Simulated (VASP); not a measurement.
Write the native input for VASP 6.6.1 that does the following.

| Item | Value |
| --- | --- |
| Task | single point |
| Functional | LDA |
| Potentials or basis | VASP PAW LDA potentials, release 64 (Mg_sv, O) |
| Cutoff | 520 eV |
| k mesh | 2 × 2 × 2 |
| Occupations | fermi-dirac, width 0.05 eV |
| Spin | collinear spin |
| Starting moments | [0.0, 0.0, 0.0, 0.0, 0.0, 0.0, 0.0, 0.0, 0.0, 0.0, 0.0, 0.0, 0.0, 0.0, 0.0, 0.0, 1.0] μB |
| Dipole correction | no |
| Further INCAR settings | LREAL = Auto; ALGO = Normal; EDIFF = 1e-06; NBANDS = 85 |

The structure of Mg8O9 (a cell with a defect) lies in POSCAR:

```
Mg8O9
1.0
    0.0000000000      3.8990000000      3.8990000000
    3.8990000000      0.0000000000      3.8990000000
    3.8990000000      3.8990000000      0.0000000000
Mg O
8 9
Direct
   -0.0047301498      0.0196302559     -0.0096788763
    0.0319368601     -0.0098696281      0.4959815733
    0.0318256289      0.5253419580     -0.0391854386
    0.0023038181      0.5125590219      0.4833802443
    0.5120698306      0.0028582680     -0.0264024027
    0.4824266433     -0.0099596606      0.4960453221
    0.4823247371      0.5254763918     -0.0392934047
    0.5191583970      0.4956854028      0.4664780806
    0.2571583281      0.2577753666      0.2283801311
    0.2572179597      0.2576956771      0.7284260772
    0.2571951145      0.7576540775      0.2284568228
    0.2570798961      0.7577803711      0.7283367933
    0.7571774868      0.1365363520      0.3495755399
    0.7571390713      0.2577983751      0.7284082889
    0.7571666517      0.7576302486      0.2285709271
    0.7572198214      0.7576695039      0.7285305477
    0.7570820050      0.3788500184      1.1071942740
```

The input as run:

INCAR

```
SYSTEM = Mg8O9
  ALGO = Normal
  EDIFF = 1E-6
  ENCUT = 520
  GGA_COMPAT = .False.
  ISIF = 2
  ISMEAR = -1
  ISPIN = 2
  LASPH = .True.
  LCHARG = .False.
  LORBIT = 11
  LREAL = Auto
  LWAVE = .False.
  MAGMOM = 0 0 0 0 0 0 0 0 0 0 0 0 0 0 0 0 1
  NBANDS = 85
  NELM = 200
  PREC = Accurate
  SIGMA = 0.05
```

KPOINTS

```
k-points
0
Gamma
  2 2 2
  0 0 0
```

Potentials or basis: VASP PAW LDA potentials, release 64 (Mg_sv, O).

The run is started by

```bash
$ cat potpaw_LDA.64/Mg_sv/POTCAR potpaw_LDA.64/O/POTCAR > POTCAR
$ mpirun -np 1 vasp_std > vasp.out
```

Results of the run:

The largest force is 0.491 eV/Å and the band gap on the k mesh is 5.79 eV. The net moment is 0.00 μB per cell. The valence electrons inside the program's atomic spheres are Mg 8.22, 8.30, 8.23; O 5.22, 5.23, 5.34, 5.30, 5.24.

Caveat: the k points lie up to 0.70 Å⁻¹ apart.

It took 2.1 min on 1 thread of Intel(R) Xeon(R) 6975P-C (Granite Rapids), on a shared host, peak memory 0.27 GiB.

Refining the calculation:

A setting needs another look in the VASP run above. ENCUT = 520 eV leaves little margin over the default cutoff (ENMAX) of the Mg_sv potential. An incomplete basis shows most in the stress, where it acts as a false pressure (Pulay stress), and so also in a relaxed cell. The usual choice for stresses is about 1.3 times the largest ENMAX.

So the calculation was run again with this line in the INCAR, and nothing else changed:

```
ENCUT = 650
```

|  | first run | second run |
| --- | --- | --- |
| pressure (GPa) | 80.95 | 82.09 |
| gap on the k mesh (eV) | 5.79 | 5.79 |
| largest force on an atom (eV/Å) | 0.491 | 0.481 |

With the change the pressure rises by 1.14 GPa. As far as this setting goes, the second run's values are the better ones. The other settings and the input cell are as before, and weren't tested.

Both runs used VASP 6.6.1, the later one in a build with local bug fixes that don't change this comparison. The second took 285 s on one core of an Intel Xeon 6975P-C, on a shared host.
